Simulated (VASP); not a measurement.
Wanted: the native input for a VASP 6.6.1 run.

```yaml
Task: single point
Functional: PBE
Potentials_or_basis: VASP PAW PBE potentials, release 64 (Zn, Cu, Sn_d, S)
Cutoff: 450 eV
k_mesh: 6 × 6 × 6
Occupations: methfessel-paxton, width 0.1 eV
Spin: no spin polarisation
Monkhorst-Pack_mesh: no
Further_INCAR_settings: PREC = Normal; LREAL = Auto; ALGO = Normal; EDIFF = 1e-06; NBANDS = 46
```

The structure of ZnCu2SnS4 lies in POSCAR:

```
ZnCu2SnS4
1.0
    0.0000000000     -5.4739640000      0.0000000000
   -5.4739640000      0.0000000000      0.0000000000
    2.7369820000      2.7369820000     -5.4646820000
Zn Cu Sn S
1 2 1 4
Direct
    0.7500000000      0.2500000000      0.5000000000
    0.0000000000      0.0000000000      0.0000000000
    0.2500000000      0.7500000000      0.5000000000
    0.5000000000      0.5000000000      0.0000000000
    0.6287320000      0.1051070000      0.7414250000
    0.8948930000      0.8873070000      0.2585750000
    0.1126930000      0.6363180000      0.7414250000
    0.3636820000      0.3712680000      0.2585750000
```

The input as run:

INCAR

```
SYSTEM = ZnCu2SnS4
PREC = Normal
ENCUT = 450
EDIFF = 1E-6
ISMEAR = 1
SIGMA = 0.1
LREAL = Auto
LASPH = .TRUE.
NELM = 80
ALGO = Normal
ISIF = 2
LWAVE = .FALSE.
LCHARG = .FALSE.
GGA = PE
NBANDS = 46
ICORELEVEL = 1
```

KPOINTS

```
regular mesh
0
G
  6 6 6
  0 0 0
```

Potentials or basis: VASP PAW PBE potentials, release 64 (Zn, Cu, Sn_d, S).

Launch:

```bash
$ cat potpaw_PBE.64/Zn/POTCAR potpaw_PBE.64/Cu/POTCAR potpaw_PBE.64/Sn_d/POTCAR potpaw_PBE.64/S/POTCAR > POTCAR
$ mpirun -np 1 vasp_std > vasp.out
```

Results of the run:

* Pressure: -0.1 GPa
* Largest force: 0.012 eV/Å
* Band gap on the k mesh: 0.08 eV, direct

Caveat: spin-orbit coupling is left out, which moves the levels of the heavy elements.

Run time: 73 s on 1 thread of Intel(R) Xeon(R) 6975P-C (Granite Rapids), on a shared host, peak memory 0.26 GiB.

Refining the calculation:

The output of the VASP run above holds a warning:

```
You have a (more or less) 'small supercell' and for smaller cells
it is recommended to use the reciprocal-space projection scheme!
The real-space optimization is not efficient for small cells and it
is also less accurate ...
Therefore, set LREAL=.FALSE. in the INCAR file.
```

LREAL = Auto evaluates the projectors on a real-space grid. That approximation is meant to save time in large cells, and LREAL = .FALSE. avoids its error.

So the calculation was run again with this line in the INCAR, all else as before:

```
LREAL = .FALSE.
```

The warning no longer appears.

|  | first run | second run |
| --- | --- | --- |
| largest force on an atom (eV/Å) | 0.012 | 0.005 |

Here the changes are small in absolute terms, which could only be known by checking.

Both runs used VASP 6.6.1, the later one in a build with local bug fixes. The second took 185 s on one core of an Intel Xeon Platinum 8375C, on a shared host.
